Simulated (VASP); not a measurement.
Input of a VASP 6.6.1 run:

File INCAR:

```
PREC = Accurate
ENCUT = 600
EDIFF = 1E-6
ISMEAR = 0
SIGMA = 0.1
LREAL = False
LASPH = True
NELM = 80
ALGO = Fast
ISIF = 3
LWAVE = False
LCHARG = False
GGA = PS
IBRION = 2
NSW = 100
EDIFFG = -0.01
```

Contents of KPOINTS:

```
Automatic mesh
0
Gamma
  21 21 6
```

File POSCAR:

```
Pt
1.0
    2.7077779377      0.0000000000      0.0000000000
   -1.3538889689      2.3450044818      0.0000000000
    0.0000000000      0.0000000000      9.8383077626
Pt
4
Direct
    0.3333333333      0.6666666667      0.3812846088
    0.6666666667      0.3333333333      0.8812846088
    0.6666666667      0.3333333333      0.6187153912
    0.3333333333      0.6666666667      0.1187153912
```

Potentials or basis: VASP PAW PBE potentials, release 64 (Pt).

Command:

```console
$ cat potpaw_PBE.64/Pt/POTCAR > POTCAR
$ mpirun -np 1 vasp_std > vasp.out
```

Question: What does it give for the relaxed cell?

Answer: a = 2.708 Å, b = 2.708 Å, c = 9.822 Å, α = 90.00°, β = 90.00°, γ = 120.00°.

Question: Predict the relaxed volume.

Answer: 15.59 Å³/atom.

Question: Estimate the space group after relaxing (to 0.1 Å).

Answer: P6_3/mmc (No. 194).

Step by step:
```
step  energy change (eV)  largest force (eV/Å)  pressure (GPa)  volume (Å³)
   1              0.0000                0.0144           -0.39        62.47
   2              0.0006                0.0153            1.15        62.13
   3             -0.0002                0.0057            0.06        62.36
   4             -0.0002                0.0046            0.14        62.35
   5             -0.0002                0.0053            0.15        62.35
   6             -0.0002                0.0187            0.00        62.38
   7             -0.0002                0.0049            0.05        62.37
```

Caveat: the highest band isn't always empty, so the run may have too few bands; the PAW data sets were made with another functional, which shifts forces and pressure a little.

Cost: the PBEsol cell relaxation behind this (4 atoms in its input) took 6.8 min on one MPI rank of Intel Xeon 6975P-C (Granite Rapids). The host was shared with other jobs.

A second look at the settings:

The output of the VASP run above holds a warning:

```
Your highest band is occupied at some k-points! Unless you are
performing a calculation for an insulator or semiconductor, without
unoccupied bands, you have included TOO FEW BANDS!! Please increase
the parameter NBANDS in file INCAR to ensure that the highest band
is unoccupied at all k-points. It is always recommended to include
a few unoccupied bands to accelerate the convergence of
molecular-dynamics runs (even for insulators or semiconductors),
since the presence of unoccupied bands improves wavefunction
prediction and helps to suppress 'band-crossings'.
```

With 24 bands the highest one wasn't always empty. A run without an empty band can't tell whether further states should be occupied, and if they should, its results are off.

The run was repeated with this line in the INCAR, all else as before:

```
NBANDS = 34
```

The warning no longer appears.

|  | first run | second run |
| --- | --- | --- |
| relaxed volume per atom (Å³) | 15.59 | 15.59 |
| relaxed length of the first cell vector (Å) | 2.708 | 2.708 |
| relaxed length of the third cell vector (Å) | 9.822 | 9.823 |

Here the values hardly move, which could only be known by checking.

Both runs used VASP 6.6.1, the later one in a build with local bug fixes. The second took 16 min on one core of an Intel Xeon Platinum 8375C, on a shared host.
